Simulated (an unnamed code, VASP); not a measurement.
# AlOs (Al-Os stack, (100) layers) in two plane-wave programs

One calculation is typed for both programs; each brings its own data sets. How far apart do they land? Of the first pair: The structure shown is the start of the unnamed-code relaxation below; VASP solves that cell, so the two are compared at the walk's first step.

Method: plane waves, with VASP 6.6.1 beside it; PBEsol, in the unnamed code.

## (1) Starting point

The cell holds 2 atoms: 1 Al and 1 Os. Its edges and angles: a = 2.709 Å, b = 2.709 Å, c = 27.632 Å, α = 90.0°, β = 90.0°, γ = 90.0°. It derives from AlOs. Vacuum lies along c. The height across the vacuum is the one that the program set for its solve, not the one typed.

## (2) the unnamed code: relaxation, PBEsol

The unnamed code runs on its PAW soft_1 files.

The two programs are compared at the cell with which this relaxation starts, whose forces are those of its first step.

Contents of input.yaml:

```yaml
crystal:
  lattice:
    - [2.70946, 0.0, 0.0]
    - [0.0, 2.70946, 0.0]
    - [0.0, 0.0, 12.91588]
  atoms:
    - { symbol: Al, position: [0.0, 0.0, 0.42583241] }
    - { symbol: Os, position: [0.5, 0.5, 0.57416759] }
  periodic: [true, true, false]
kpoints:
  mp_grid: { grid: [8, 8, 1] }
hamiltonian:
  xc: pbesol
  pseudopotentials: { kind: paw, paw: { folder: soft_1 }, xc_functional: pbe }
scf:
  occupations: { method: gaussian, width: 0.1 }
output:
  forces: true
  stress: true
  eigenvalues: true
relax:
  adjacent_minimum: "off"
  f_tol: 0.05
  max_steps: 80
  cell: { stress_2d_tol: 0.02 }
```

On the command line:

```sh
$ dft run input.yaml --threads 4 --pin off --max-ram 20480MiB --backend cpu --events-out ev --progress --plain --runs-dir out
```

Some long numbers in the logs are rounded to 6 decimals here.

What it wrote:

```text
Warning: crystal.periodic: the lattice vector that does not repeat stood 0.000° off the slab's normal, 12.916 Å along it as the deck builds it. The run solves the slab on a vector along the normal, 27.632 Å long, with every atom where it was (on the deck's vector they left 11.00 Å outside them, and the widest stretch free of ions among them is 1.92 Å). A fractional position that the run reports is one of the run's ce [...]
The last accepted step is kept in <dir> (removed where the run ends without a failure and the disk answers)
crystal.periodic: the lattice vector that does not repeat stood 0.000° off the slab's normal, 12.916 Å along it as the deck builds it. The run solves the slab on a vector along the normal, 27.632 Å long, with every atom where it was (on the deck's vector they left 11.00 Å outside them, and the widest stretch free of ions among them is 1.92 Å). A fractional position that the run reports is one of the run's cell, which [...]
Engine: dft, aarch64-unknown-linux-gnu
Pseudopotentials: kind: paw
Pseudopotential: Al, paw, valence charge 3, recommended cutoff 420 eV (normal), soft_1/Al.paw
Pseudopotential: Os, paw, valence charge 16, recommended cutoff 420 eV (normal), soft_1/Os.paw
Functional definition: PBEsol
  exchange = pbesol_x
  correlation = pbesol_c
Crystal: 2 atoms, lattice volume = 202.850 Å³
Basis set: ecut = 420 eV, 4065 PW (Γ), exchange–correlation on 40×40×384 points (8 copies of the dense FFT grid, shifted against one another)
Bands: 14, of which v1, the nominal top of the filled ones, is band 10 counted from 1 (9 counted from 0)
Symmetry: 8 space group operations
Space group: P4mm (ITA 99), of the structure as read, at distance tolerance 5.9e-5 Å
k-points: 15 of 64
Non-local potential: Al, projectors of the file, l = 0: 2, l = 1: 2, l = 2: 1
Non-local potential: Os, projectors of the file, l = 0: 3, l = 1: 2, l = 2: 2, l = 3: 1
PAW form: soft (Blöchl's): semilocal exchange-correlation on the pseudo side does not see the compensation charge
PAW frozen core: Al, regenerated for the run's functional, and the local potential with it (the file was generated under x = pbe(κ = 0.804, μ = 0.219515), c = pbe(β = 0.066725))
PAW frozen core: Os, regenerated for the run's functional, and the local potential with it (the file was generated under x = pbe(κ = 0.804, μ = 0.219515), c = pbe(β = 0.066725))
PAW one-centre angular grid: Al, 110 points (default); XC on 64 Gauss nodes
PAW one-centre angular grid: Os, 590 points (default); XC on 64 Gauss nodes
Initial density: superposition of atomic densities (neutral atoms: chi_scale 0, normalization atom)
Initial wavefunctions: pseudopotential atomic-orbital guess
Functional: x = pbesol(κ = 0.804, μ = 0.123457), c = pbesol(β = 0.046)
SCF iter   1: F=—  HF=-11775.133442 eV  |F-HF|=—  |Δ(HF+E_count)|=         —  Δρ=1.96e-2  dr2=4.91e0  ethr=3.10e-3  ⟨swp⟩=14.7  Hψ=2345  notcnv=0
preconditioner: auto → LDOS  [metal: Δε(μ)=0.058 eV  Ē_g=6.931 eV  σ=0.100 eV  W_gap=0.31  n_scr=16 (ndim 8)  ℏωp=8.6 eV  f_vac=0.747  D(μ)=2.60/eV (n_scr^D=12)  β→1.0]
[...]
iter 1 solved again at ethr=7.74e-5 eV; its pass at ethr=3.10e-3 eV (dr2=1.47e-2 eV) is discarded
SCF iter   1: F=—  HF=-11774.594579 eV  |F-HF|=—  |Δ(HF+E_count)|=         —  Δρ=1.37e-3  dr2=1.44e-2  ethr=7.74e-5  ⟨swp⟩=2.4  Hψ=1891  notcnv=0
preconditioner: auto → LDOS  [insulator: Δε(μ)=0.187 eV  Ē_g=7.023 eV  σ=0.100 eV  W_gap=0.55  n_scr=16 (ndim 8)  ℏωp=9.1 eV  f_vac=0.756  D(μ)=3.99/eV (n_scr^D=16)  ε∞_Penn≈2.7  β→1.0]
SCF iter   2: F=—  HF=-11774.593864 eV  |F-HF|=—  |Δ(HF+E_count)|=   7.16e-4  Δρ=8.79e-4  dr2=2.71e-3  ethr=7.57e-5  ⟨swp⟩=1.9  Hψ=226  notcnv=0
SCF iter   3: F=—  HF=-11774.593870 eV  |F-HF|=—  |Δ(HF+E_count)|=   6.30e-6  Δρ=5.16e-4  dr2=1.27e-3  ethr=1.43e-5  ⟨swp⟩=2.0  Hψ=265  notcnv=0
SCF iter   4: F=—  HF=-11774.593851 eV  |F-HF|=—  |Δ(HF+E_count)|=   1.87e-5  Δρ=9.41e-5  dr2=2.51e-5  ethr=6.69e-6  ⟨swp⟩=1.7  Hψ=245  notcnv=0
SCF iter   5: F=—  HF=-11774.593872 eV  |F-HF|=—  |Δ(HF+E_count)|=   2.04e-5  Δρ=2.95e-5  dr2=3.67e-6  ethr=1.32e-7  ⟨swp⟩=3.2  Hψ=438  notcnv=0
SCF iter   6: F=—  HF=-11774.593875 eV  |F-HF|=—  |Δ(HF+E_count)|=   3.16e-6  Δρ=1.30e-5  dr2=2.55e-7  ethr=1.93e-8  ⟨swp⟩=3.4  Hψ=391  notcnv=0
SCF iter   7: F=-11774.593876 eV  HF=-11774.593876 eV  |F-HF|=1.01e-8  |Δ(HF+E_count)|=   7.29e-7  Δρ=5.18e-6  dr2=9.20e-8  ethr=1.05e-9  ⟨swp⟩=13.7  Hψ=1581  notcnv=0
SCF 4 converged in 7 iterations: F = -11774.593876 eV  dr2 = 9.20e-8
relax step   4: F+E_penalty+E_count = -11774.59387567 eV  Δ(F+E_penalty+E_count) = -3.869e-3 eV  max|allowed force component| = 5.201e-2 eV/Å  Δτ_max = 0.0095 Å  P = -0.334 N/m  Ω = 184.922 Å³  energy of the carried Pulay correction = +8.720e-4 eV  fix = [c, alpha, beta]  reactions: c -0.000 N/m  (7 SCF iters, dr2 threshold 2.00e-7 eV, accepted)
[...]
relax step   5: F+E_penalty+E_count = -11774.59509770 eV  Δ(F+E_penalty+E_count) = -1.222e-3 eV  max|allowed force component| = 4.461e-3 eV/Å  Δτ_max = 0.0132 Å  P = -0.007 N/m  Ω = 183.580 Å³  energy of the carried Pulay correction = +9.406e-4 eV  fix = [c, alpha, beta]  reactions: c -0.000 N/m  (7 SCF iters, dr2 threshold 1.97e-7 eV, accepted)
[...]
relax step   6: F+E_penalty+E_count = -11774.59417439 eV  Δ(F+E_penalty+E_count) = +9.233e-4 eV  max|allowed force component| = 4.275e-3 eV/Å  Δτ_max = 0.0000 Å  P = -0.006 N/m  Ω = 183.580 Å³  fix = [c, alpha, beta]  reactions: c -0.000 N/m  stress off target by 6.20e-3 N/m on what of the cell is left free  SCF on the basis re-selected at this cell (its energy is not comparable with the rows above)  (9 SCF iters)
basis re-selected at this cell: Δ(F+E_penalty+E_count) = +9.233e-4 eV, ΔP = +0.000 N/m vs the last step (what re-selecting the basis moved, of the pressure what is left beyond the Pulay correction that the steps carried, after the strain that the cell walked since its last selection, with what the two solves' SCF thresholds leave and, on support functions, any second-order correction that the steps lacked; it is no measure of the basis error at this ecutwfc). The dense FFT grid was sized anew with the basis: this SCF ran on 18×18×192 points, the steps before it on 20×20×192, so part of this shift can come from that change (see relax.cell in the input reference). [rest of the remark cut]
SCF converged after 9 iterations
Free energy (F): -11774.594174 eV
Harris-Foulkes:  -11774.594174 eV  (|F-HF|=3.27e-11)
Internal energy: -11774.574314 eV  (E = F + TS)
E sigma→0 (E₀):  -11774.584244 eV
Entropy (-TS):   -0.019860 eV (-9.930 meV/atom)
Fermi energy:    -5.235284 eV
--- Per-component energies (eV) ---
  E_band       = -581.195349
  E_kinetic    = 514.124339
  E_local      = -30596.844052  (includes V_loc(G=0)·N_el)
  E_nonlocal   = 212.670611
  E_hartree    = 14909.046255
  E_xc         = -267.957866
  E_vxc        = -272.590053  (∫ρ·V_xc dr)
  E_paw        = -9372.486084  (= ΣΔE_a)
  E_vpaw       = -256.649200  (= ΣTr[D̂ρ^β])
  E_aug_tail   = 0.000459  (compensation charges beyond the density's cutoff)
  E_ewald      = 12826.604885
  E_core_change = 0.267137  (= ΣΔE_core)
  E_smearing   = -0.019860  (= −TS)
  E_closure    = 0.000000  (closes the sum)
  Σ components = -11774.594174   (vs F -11774.594174, Δ=0.00e0)
--- Forces (eV/Å), atoms counted from 1 ---
  atom   1  Al    -0.00000000    -0.00000000     0.00427473
  atom   2  Os     0.00000000     0.00000000    -0.00427481
  max |Σ_I F_I| component: 8.85e-8 eV/Å
--- 2D stress c σ (N/m, compression-positive) ---
       -0.006201       0.000000      -0.000000
        0.000000      -0.006201       0.000000
       -0.000000       0.000000      -0.000000
  P = ½ c Tr σ = -0.0062 N/m
--- Band table (eV; the first three rows and the last of 15) ---
  k-point 0: bands = [... 6 lower, -10.6185, -7.4664, -5.5880, -4.7335, -4.7335, -2.8138, -1.0014, 0.0947]
  k-point 1: bands = [... 6 lower, -10.1760, -7.2444, -6.6124, -4.6521, -4.0747, -3.4011, -0.6235, 0.4365]
  k-point 2: bands = [... 6 lower, -8.7828, -7.8666, -6.6274, -4.6761, -4.3578, -3.2933, -0.6484, 0.4792]
  k-point 14: bands = [... 6 lower, -9.1609, -6.3292, -3.3142, -3.3142, -0.8665, -0.4982, -0.4483, 1.4815]
--- Relaxed structure (5 steps of the walk, 5 accepted, 1 SCFs on fresh bases) ---
  F+E_penalty+E_count = -11774.59417439 eV   max|allowed force component| = 4.275e-3 eV/Å   (the final SCF, on the basis selected at the relaxed cell)
  cell:  # Å, volume = 183.5799 Å³
    - [2.577557, 0, 0]
    - [0, 2.577557, 0]
    - [0, 0, 27.631759]
  atoms:
    - { symbol: Al, position: [-2.9029728155874153e-19, 0, 0.198900] }
    - { symbol: Os, position: [0.5, 0.5, 0.268529] }
```

It took 9.7 s on 4 threads of Arm Neoverse V2, shared host; peak memory 0.45 GiB.

In the SCF lines HF is the Harris–Foulkes energy and dr2 the Hartree energy of the density residual, in eV; the loop may stop once dr2 is under the threshold and the program's other checks hold. Hψ counts applications of the Hamiltonian.

## (3) VASP: single point, PBEsol, start cell, pair 1

The same cell, functional, mesh and smearing now go to VASP, with its own data sets.

Lines of VASP's logs that name or quote its potential files are left out.

Contents of INCAR:

```
SYSTEM = AlOs
PREC = Accurate
ENCUT = 520
EDIFF = 1E-06
NELM = 120
ISMEAR = 0
SIGMA = 0.1
LREAL = .FALSE.
ALGO = Normal
GGA = PS
NBANDS = 11
LASPH = .TRUE.
LORBIT = 11
LWAVE = .FALSE.
LCHARG = .FALSE.
ISIF = 2
LDIPOL = .TRUE.
IDIPOL = 3
DIPOL = 0.5 0.5 0.234
LVHAR = .TRUE.
GGA_COMPAT = .FALSE.
NELMDL = -8
KPAR = 2
```

Contents of POSCAR:

```
AlOs
1.0
    2.7094600000      0.0000000000      0.0000000000
    0.0000000000      2.7094600000      0.0000000000
    0.0000000000      0.0000000000     27.6317590000
Al Os
1 1
Direct
    0.0000000000      0.0000000000      0.1990463220
    0.5000000000      0.5000000000      0.2683824797
```

Contents of KPOINTS:

```
Automatic mesh
0
Gamma
8 8 1
0 0 0
```

Potentials, in the order of the species: Al and Os (PBE family, release 64).

On the command line:

```sh
$ mpirun -np 2 vasp_std
```

What it wrote:

```text
[banner, memory and clock lines left out]
running    2 mpi-ranks, on    1 nodes
 distrk:  each k-point on    1 cores,    2 groups
 distr:  one band on    1 cores,    1 groups

 POSCAR found type information on POSCAR AlOs
 POSCAR found :  2 types and       2 ions
|                                                                             |
|               ----> ADVICE to this user running VASP <----                  |
|                                                                             |
|     You enforced a specific xc type in the INCAR file but a different       |
|     [... a line on the potential file left out ...]
|     I HOPE YOU KNOW WHAT YOU ARE DOING!                                     |
|                                                                             |

 LDA part: xc-table for (Slater+PW92), standard interpolation
 POSCAR, INCAR and KPOINTS ok, starting setup
 FFT: planning ... GRIDC
 FFT: planning ... GRID_SOFT
 FFT: planning ... GRID
 WAVECAR not read
 entering main loop
       N       E                     dE             d eps       ncg     rms          rms(c)
DAV:   1     0.587851033791E+02    0.58785E+02   -0.32797E+03   330   0.653E+02
DAV:   2    -0.947246577558E+01   -0.68258E+02   -0.60517E+02   600   0.135E+02
DAV:   3    -0.147953313493E+02   -0.53229E+01   -0.51942E+01   429   0.430E+01
DAV:   4    -0.149244394542E+02   -0.12911E+00   -0.12827E+00   430   0.838E+00
DAV:   5    -0.149272372799E+02   -0.27978E-02   -0.27928E-02   424   0.113E+00
DAV:   6    -0.149273678421E+02   -0.13056E-03   -0.13054E-03   448   0.228E-01
DAV:   7    -0.149273783993E+02   -0.10557E-04   -0.10557E-04   473   0.495E-02
DAV:   8    -0.149273786020E+02   -0.20272E-06   -0.20295E-06   406   0.515E-03    0.111E+01
DAV:   9    -0.148023647554E+02    0.12501E+00   -0.15128E+01   428   0.184E+01    0.433E+00
DAV:  10    -0.148837877569E+02   -0.81423E-01   -0.24736E+01   426   0.166E+01    0.550E+00
DAV:  11    -0.138512197322E+02    0.10326E+01   -0.52365E+00   443   0.111E+01    0.640E-01
DAV:  12    -0.138543344328E+02   -0.31147E-02   -0.15478E-01   368   0.230E+00    0.340E-01
DAV:  13    -0.138524546412E+02    0.18798E-02   -0.80214E-03   401   0.602E-01    0.261E-01
DAV:  14    -0.138514260275E+02    0.10286E-02   -0.39163E-03   390   0.260E-01    0.879E-02
[...]
DAV:  21    -0.138515390757E+02   -0.25948E-04   -0.61110E-06   407   0.129E-02    0.389E-03
DAV:  22    -0.138515572126E+02   -0.18137E-04   -0.22166E-06   355   0.733E-03    0.165E-03
DAV:  23    -0.138515629386E+02   -0.57259E-05   -0.26161E-07   324   0.259E-03    0.928E-04
DAV:  24    -0.138515807731E+02   -0.17834E-04   -0.10858E-06   311   0.474E-03    0.951E-04
DAV:  25    -0.138515820614E+02   -0.12883E-05   -0.59555E-08   306   0.189E-03    0.665E-04
DAV:  26    -0.138515846732E+02   -0.26118E-05   -0.84376E-08   276   0.138E-03    0.202E-04
DAV:  27    -0.138515858306E+02   -0.11575E-05   -0.33483E-08   296   0.795E-04    0.214E-04
DAV:  28    -0.138515859749E+02   -0.14424E-06   -0.17391E-09   228   0.257E-04
   1 F= -.13851586E+02 E0= -.13841426E+02  d E =-.203198E-01
```

Hardware: 2 MPI ranks of Intel Xeon Platinum 8488C (Sapphire Rapids), shared host.

Parts of OUTCAR (step 3):

```text
ion  position               nearest neighbor table
   1  0.000  0.000  0.199-   2 2.71   2 2.71   2 2.71   2 2.71
   2  0.500  0.500  0.268-   1 2.71   1 2.71   1 2.71   1 2.71

  LATTYP: Found a simple tetragonal cell.
 ALAT       =     2.7094600000
 C/A-ratio  =    10.1982531575

 Subroutine GETGRP returns: Found  8 space group operations
 (whereof  8 operations were pure point group operations)

The static configuration has the point symmetry C_4v.

 Found     15 irreducible k-points:

   k-points           NKPTS =     15   k-points in BZ     NKDIM =     15   number of bands    NBANDS=     11

   dimension x,y,z NGX =    20 NGY =   20 NGZ =  210
   dimension x,y,z NGXF=    40 NGYF=   40 NGZF=  420

   ENCUT  =  520.0 eV  38.22 Ry    6.18 a.u.   5.04  5.04 51.38*2*pi/ulx,y,z

   NELECT =      11.0000    total number of electrons

 k-points in reciprocal lattice and weights: Automatic mesh
   0.00000000  0.00000000  0.00000000       0.016
   0.12500000  0.00000000  0.00000000       0.062
   0.25000000  0.00000000  0.00000000       0.062
   0.37500000  0.00000000  0.00000000       0.062
   0.50000000  0.00000000  0.00000000       0.031
   0.12500000  0.12500000  0.00000000       0.062
   0.25000000  0.12500000  0.00000000       0.125
   0.37500000  0.12500000  0.00000000       0.125
   0.50000000  0.12500000  0.00000000       0.062
[...]
0.50000000  0.37500000  0.00000000       0.062
   0.50000000  0.50000000  0.00000000       0.016

 dipolmoment           0.000000      0.000000      0.022577 electrons x Angstroem

 average (electrostatic) potential at core
       1 -83.1934       2 -54.7760

 E-fermi :  -3.1618

 k-point     1 :       0.0000    0.0000    0.0000
  band No.  band energies     occupation
      1     -12.5006      2.00000
      2      -8.9129      2.00000
      3      -7.6094      2.00000
      4      -4.8226      2.00000
      5      -3.1178      0.53308
      6      -2.8418      0.00001
      7      -2.8418      0.00001
      8      -1.2987      0.00000
      9       1.1840      0.00000
     10       1.9522      0.00000
    ...

 k-point     2 :       0.1250    0.0000    0.0000
  band No.  band energies     occupation
      1     -12.1573      2.00000
      2      -8.5430      2.00000
      3      -7.2764      2.00000
      4      -4.6548      2.00000
      5      -4.2130      2.00000
      6      -2.7769      0.00000
      7      -1.9426      0.00000
      8      -1.7482      0.00000
      9       1.5097      0.00000
     10       2.2662      0.00000
    ...

 k-point     3 :       0.2500    0.0000    0.0000
  band No.  band energies     occupation
      1     -11.2252      2.00000
      2      -7.8507      2.00000
      3      -6.2399      2.00000
      4      -5.3189      2.00000
      5      -4.1476      2.00000
      6      -2.7774      0.00000
      7      -2.5145      0.00000
      8      -1.1589      0.00000
      9       1.1591      0.00000
     10       2.5052      0.00000
    ...

  Total       -4.3755558     -4.3755558     -1.6368038      0.0000000      0.0000000      0.0000000
  in kB      -34.5596857    -34.5596857    -12.9280551      0.0000000      0.0000000      0.0000000
  external PRESSURE =     -27.3491422 kB  Pullay stress =       0.0000000 kB

  energy-cutoff  :      520.00
  volume of cell :      202.85
      direct lattice vectors                 reciprocal lattice vectors
     2.709460000  0.000000000  0.000000000     0.369077233  0.000000000  0.000000000
     0.000000000  2.709460000  0.000000000     0.000000000  0.369077233  0.000000000
     0.000000000  0.000000000 27.631759000     0.000000000  0.000000000  0.036190240

 POSITION                                       TOTAL-FORCE (eV/Angst)
 -----------------------------------------------------------------------------------
      0.00000      0.00000      5.50000        -0.000000      0.000000      0.847771
      1.35473      1.35473      7.41588         0.000000     -0.000000     -0.847771
 -----------------------------------------------------------------------------------
    total drift:                               -0.000000      0.000000      0.000241

  FREE ENERGIE OF THE ION-ELECTRON SYSTEM (eV)
  ---------------------------------------------------
  free  energy   TOTEN  =       -13.8515859749 eV

  energy  without entropy=      -13.8312661495  energy(sigma->0) =      -13.84142606

 vacuum level on the upper side and lower side of the slab         2.329         1.772

 total charge
# of ion       s       p       d       tot
------------------------------------------
    1        0.426   0.340   0.000   0.766
    2        0.641   0.406   5.985   7.031
--------------------------------------------------
tot          1.066   0.746   5.985   7.797

[... 3 further parts left out ...]
```

The run ends at a pressure of -2.73 GPa, with forces up to 0.85 eV/Å.

## (4) Side by side

Known differences besides the potentials themselves: the unnamed code cuts the interaction across the vacuum, VASP repeats the sheet with a dipole correction (LDIPOL); the data sets hold 19 valence electrons in the unnamed code (on its PAW soft_1 files) and 11 in VASP; the cutoff is 420 eV in the unnamed code and 520 eV in VASP; the unnamed code makes its cores anew for this functional, VASP keeps those of its PBE data sets. Total energies have different zeros and are not compared.

Forces (eV/Å; atoms numbered as in POSCAR):

```tsv
atom	unnamed code x, y, z	VASP x, y, z
Al1	0.000, 0.000, 0.847	0.000, 0.000, 0.848
Os2	0.000, 0.000, -0.847	0.000, 0.000, -0.848
```

The forces differ by 0.4 meV/Å r.m.s., which is 0.1 % of the r.m.s. force of 0.489 eV/Å (both taken over all components). Where the cell holds vacuum, a pressure given here is an average over it and none of the material.

## (5) the unnamed code: relaxation, PBEsol

This run makes the geometry at which the two programs are then compared.

The structure compared here is the end of the unnamed-code relaxation.

This is the run of step 2 again, met here at its other cell.

[end of part 1 of 2]

[Lines on the potential files, build, host, timing and source positions are cut from VASP's logs without a mark.]

[Logs are printed without paths, hosts, clocks, repeated set-up lines and the standing remarks that a program may print on its own settings, such as how far it seeks lower states.]

[Hosts, paths, dates, database ids (printed as entryN), source tags and the programs' standing remarks are cut or masked in the printed files.]
